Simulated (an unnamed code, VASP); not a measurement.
# Cross-check of SiO2 between VASP and the unnamed code, part 3 of 3

Aim: how closely do two programs agree when they are given the same cell, functional and k mesh? The cell is taken from a series of runs on this material, whose earlier steps may have relaxed, scaled, displaced or heated it; both programs get it as it stands.

VASP 6.6.1 and the unnamed code.

So far: The structure; the unnamed code: zone-centre phonons, LDA, pair 1; VASP: zone-centre phonons, LDA, pair 1; Comparison.

**5. The unnamed code: zone-centre phonons, LDA, pair 2**

Level of this step: the unnamed code beside VASP: Kohn-Sham DFT, plane waves, LDA (unnamed code).

Second derivatives magnify differences that forces hide, and they need a tight electronic threshold.

The cell is taken from a series of runs on this material, whose earlier steps may have relaxed, scaled, displaced or heated it; both programs get it as it stands.

The input, input.yaml:

```yaml
crystal:
  lattice:
    - [2.5826657152, 0.0, 0.0]
    - [-1.2913328576, 2.3484868249, 0.0]
    - [0.0, 0.0, 28.7]
  atoms:
    - { symbol: Si, position: [0.328547072, 0.6570941439, 0.3484320557] }
    - { symbol: O, position: [0.6690597973, 0.3381195946, 0.385819489] }
    - { symbol: O, position: [0.6690597973, 0.3381195946, 0.3110446224] }
  periodic: [true, true, false]
kpoints:
  mp_grid: { grid: [12, 12, 1] }
hamiltonian:
  xc: lda
  pseudopotentials: { kind: paw, paw: { folder: soft_1 }, xc_functional: pbe }
scf:
  occupations: { method: fixed }
output:
  eigenvalues: true
phonons:
  method: dfpt
```

Launch:

```bash
dft run input.yaml --threads 4 --pin off --max-ram 16384MiB --backend cpu --events-out ev --progress --plain --runs-dir out
```

Numbers of over 12 decimals in the logs are rounded to 6 here.

What it wrote:

```text
[...]
Crystal: 3 atoms, lattice volume = 174.076 Å³
Basis set: ecut = 420 eV, 3465 PW (Γ), exchange–correlation on 36×36×384 points (8 copies of the dense FFT grid, shifted against one another)
Bands: 12, of which v1, the nominal top of the filled ones, is band 8 counted from 1 (7 counted from 0)
Symmetry: 4 space group operations
[...]
k-point 42: bands = [... 4 lower, -14.2598, -13.2093, -12.0215, -9.0123, -3.6861, -1.6572, 2.0922, 3.3863]
  ° read free of the cell's end (the report's vacuum.weakly_bound_levels)
[...]
ASR residual: 1.727e-4 → 0.000e0 eV/Å²; symmetrization residual: 3.609e-6 eV/Å²
[...]
ASR residual per site (eV/Å²): 1.36e-4 1.72e-4 1.73e-4
  Γ frequencies (cm⁻¹): -355.12 -258.61 0.00 0.00 0.00 344.95 463.16 857.44 870.11
[...]
[key lines of the parts left out:]
SCF converged after 9 iterations
Free energy (F): -1719.551397 eV
Fermi energy:    -8.919267 eV
```

The job ended after 19 s (4 threads of Arm Neoverse V1, shared host; peak memory 0.58 GiB).

**6. VASP: zone-centre phonons, LDA, pair 2**

The same cell, functional (in two slightly different forms) and mesh now go to VASP, with its own data sets.

The input, INCAR:

```
SYSTEM = SiO2
PREC = Accurate
ENCUT = 600
EDIFF = 1E-08
NELM = 120
ISMEAR = 0
SIGMA = 0.01
LREAL = .FALSE.
ALGO = Normal
GGA = CA
NBANDS = 14
LORBIT = 11
LWAVE = .FALSE.
LCHARG = .FALSE.
ISIF = 2
LDIPOL = .TRUE.
IDIPOL = 3
DIPOL = 0.5 0.5 0.348
LVHAR = .TRUE.
IBRION = 8
LASPH = .TRUE.
GGA_COMPAT = .FALSE.
EFERMI = MIDGAP
NELMDL = -8
KPAR = 2
```

The input, POSCAR:

```
SiO2
1.0
    2.5826657152      0.0000000000      0.0000000000
   -1.2913328576      2.3484868249      0.0000000000
    0.0000000000      0.0000000000     28.7000000000
Si O
1 2
Direct
    0.3285470720      0.6570941439      0.3484320557
    0.6690597973      0.3381195946      0.3858194890
    0.6690597973      0.3381195946      0.3110446224
```

The input, KPOINTS:

```
Automatic mesh
0
Gamma
12 12 1
0 0 0
```

The projector-augmented-wave data sets are Si and O (LDA family, release 64).

Launch:

```bash
mpirun -np 2 vasp_std
```

What it wrote:

```text
[... set-up lines as in an earlier step ...]
 entering main loop
       N       E                     dE             d eps       ncg     rms          rms(c)
DAV:   1     0.167248558623E+03    0.16725E+03   -0.63755E+03  1220   0.944E+02
DAV:   2    -0.763318445062E+01   -0.17488E+03   -0.15620E+03  2196   0.206E+02
DAV:   3    -0.248279147173E+02   -0.17195E+02   -0.17006E+02  1528   0.887E+01
DAV:   4    -0.251281125838E+02   -0.30020E+00   -0.29928E+00  1660   0.134E+01
[...]
DAV:  25    -0.227984838608E+02   -0.37477E-07   -0.44003E-10  1256   0.904E-05    0.115E-05
DAV:  26    -0.227984838777E+02   -0.16884E-07   -0.97775E-11  1184   0.678E-05    0.703E-06
DAV:  27    -0.227984838810E+02   -0.33574E-08    0.50984E-13  1274   0.254E-05
   1 F= -.22798484E+02 E0= -.22798484E+02  d E =0.000000E+00
 Linear response reoptimize wavefunctions to high precision
DAV:   1    -0.227984838851E+02   -0.41053E-08    0.43353E-11  1058   0.278E-05
DAV:   2    -0.227984838851E+02   -0.17280E-10    0.52651E-11  1268   0.584E-06
 Linear response DOF=           6
 Linear response progress:
[...]
RMM:  11    -0.344180125021E+00   -0.28443E-06   -0.81427E-09  2346   0.478E-05    0.815E-06
RMM:  12    -0.344180045823E+00    0.79198E-07   -0.81539E-09  2328   0.103E-04    0.418E-06
RMM:  13    -0.344180049131E+00   -0.33075E-08   -0.29707E-09  2374   0.409E-05    0.247E-06
 first order change of Fermi-energy  -0.28602E+00
 force on displaced ion       2 direction 2 :   0.000   1.830   1.360
 Linear response progress:
  Degree of freedom:   6/  6
       N       E                     dE             d eps       ncg     rms          rms(c)
RMM:   1    -0.411012256544E+00   -0.41101E+00    0.53963E-01  2976   0.472E+00
RMM:   2    -0.398728307330E+00    0.12284E-01   -0.21728E-02  2178   0.110E+00    0.343E-01
RMM:   3    -0.398372390691E+00    0.35592E-03   -0.89397E-03  2154   0.585E-01    0.156E-01
RMM:   4    -0.398390672188E+00   -0.18281E-04   -0.70930E-04  2190   0.188E-01    0.752E-02
[...]
RMM:  21    -0.399366577532E+00   -0.48076E-07    0.75718E-08  2241   0.240E-05    0.364E-07
RMM:  22    -0.399366608882E+00   -0.31351E-07    0.11437E-09  2203   0.234E-05    0.183E-07
RMM:  23    -0.399366635068E+00   -0.26186E-07    0.27389E-08  2241   0.233E-05    0.733E-08
 first order change of Fermi-energy  -0.16654E+01
 force on displaced ion       2 direction 3 :   0.000   1.537 -37.508
 Linear response finished
```

Hardware: 2 MPI ranks of Intel Xeon Platinum 8259CL at 2.50GHz (Skylake/Cascade Lake), shared host.

From OUTCAR (step 6):

```text
  Total       -0.7728971     -4.3354525      0.0768755      0.0000000      0.0000000      0.0000000
  in kB       -7.1136751    -39.9031141      0.7075548      0.0000000      0.0000000      0.0000000
  external PRESSURE =     -15.4364115 kB  Pullay stress =       0.0000000 kB

 POSITION                                       TOTAL-FORCE (eV/Angst)
 -----------------------------------------------------------------------------------
      0.00000      1.54318     10.00000         0.000000      0.037145      0.000000
      1.29133      0.79407     11.07302        -0.000000     -0.018573      0.078584
      1.29133      0.79407      8.92698        -0.000000     -0.018573     -0.078584
 -----------------------------------------------------------------------------------
    total drift:                               -0.000000      0.000238      0.000106

[... 1 part as in an earlier step ...]

[... 1 further part left out ...]
```

**7. Comparison**

The two programs side by side:

| quantity | unnamed code | VASP | difference |
| --- | --- | --- | --- |
| frequency 3 of the sorted lists (cm⁻¹) | 0.0 | -145.6 | +145.6 |

That frequency is where the two lists differ most. Here are all the zone-centre modes by rising frequency (cm⁻¹; imaginary ones negative). Three are rigid translations and should lie at zero:

| program | modes |
| --- | --- |
| unnamed code | -355.1, -258.6, 0.0, 0.0, 0.0, 344.9, 463.2, 857.4, 870.1 |
| VASP | -350.5, -249.1, -145.6, -0.2, -0.1, 353.8, 471.9, 856.9, 943.4 |

Not compared: the zone-centre modes one by one (VASP has an acoustic mode far from zero). Where the cell holds vacuum, a pressure given here is an average over it and none of the material.

**8. Results**

```json
{
 "difference in frequency 3 of the sorted lists (zone-centre phonons, LDA, pair 1)": "146 cm⁻¹",
 "difference in frequency 3 of the sorted lists (zone-centre phonons, LDA, pair 2)": "146 cm⁻¹"
}
```

**Reading.** The difference in frequency 3 of the sorted lists is 146 cm⁻¹ (zone-centre phonons, LDA, pair 1). What causes the difference of the zone-centre phonons, LDA, pair 1 pair stays open here. What causes the difference of the zone-centre phonons, LDA, pair 2 pair stays open here. Such differences can come from data sets, numerical settings and the points named under the comparisons, not from the functional's error against experiment.

**Rerun: the dipole correction in a response run**

Step 3, named below, is in an earlier part.

The input of VASP's phonon run in step 3 combines linear response (IBRION = 8) with the dipole correction (LDIPOL). VASP doesn't warn of that, but in this version the combination can spoil the modes that move atoms along the normal. The modes show it: a free slab can be moved in any direction at no cost, so three of them must be zero, yet only two lie within 10 cm⁻¹ of zero.

The rerun leaves the dipole correction out. Changes to INCAR:

```diff
-LDIPOL = .TRUE.
-IDIPOL = 3
-DIPOL = 0.5 0.5 0.348
-LVHAR = .TRUE.
-KPAR = 2
+KPAR = 4
```

KPAR shares the k points among the ranks. Before and after:

| run | LDIPOL |
| --- | --- |
| first run | on |
| rerun | off |
| finite displacements | on |

The modes in cm⁻¹, with imaginary ones negative and each column sorted, so that a row need not be the same vibration throughout:

| no. | first run | rerun | finite displacements |
| --- | --- | --- | --- |
| 1 | -344.6 | -344.6 | -345.0 |
| 2 | -263.3 | -263.3 | -264.6 |
| 3 | -145.6 | -0.1 | 0.0 |
| 4 | -0.1 | 0.0 | 0.0 |
| 5 | 0.0 | 0.2 | 0.1 |
| 6 | 362.9 | 362.9 | 363.1 |
| 7 | 460.6 | 460.6 | 460.7 |
| 8 | 856.8 | 855.8 | 856.0 |
| 9 | 942.1 | 858.5 | 863.9 |

Finite displacements (IBRION = 6) are an independent check, and do work with the dipole correction. Row by row, the rerun and that check differ by at most 5.5 cm⁻¹. Differences are taken before rounding. The first run was on 2 MPI ranks of Intel Xeon Platinum 8259CL at 2.50GHz (Skylake/Cascade Lake), shared host. The new runs used another build of VASP 6.6.1, on 4 MPI ranks of AMD EPYC (Zen 4) in a virtual machine, shared host.

Other runs of this study shared this setting, and were rerun too (modes are numbered from the lowest):

| run | quantity | first | rerun |
| --- | --- | --- | --- |
| LDA phonon run, first cell vector 2.583 Å (step 6) | mode 3 (cm⁻¹) | -145.6 | -0.2 |
|  | mode 9 (cm⁻¹) | 943.4 | 859.9 |

Row by row, the first run and the rerun differ most at no. 3 (-145.6 against -0.1 cm⁻¹) and no. 9 (942.1 against 858.5 cm⁻¹). The new values replace the first ones. The other numbers above are still those of the first settings.

[Lines on the potential files, build, host, timing and source positions are cut from VASP's logs without a mark.]

[Logs are printed without paths, hosts, clocks, repeated set-up lines and the standing remarks that a program may print on its own settings, such as how far it seeks lower states.]

[Hosts, paths, dates, database ids (printed as entryN), source tags and the programs' standing remarks are cut or masked in the printed files.]

[VASP runs that did not converge can be left out without a line of their own.]
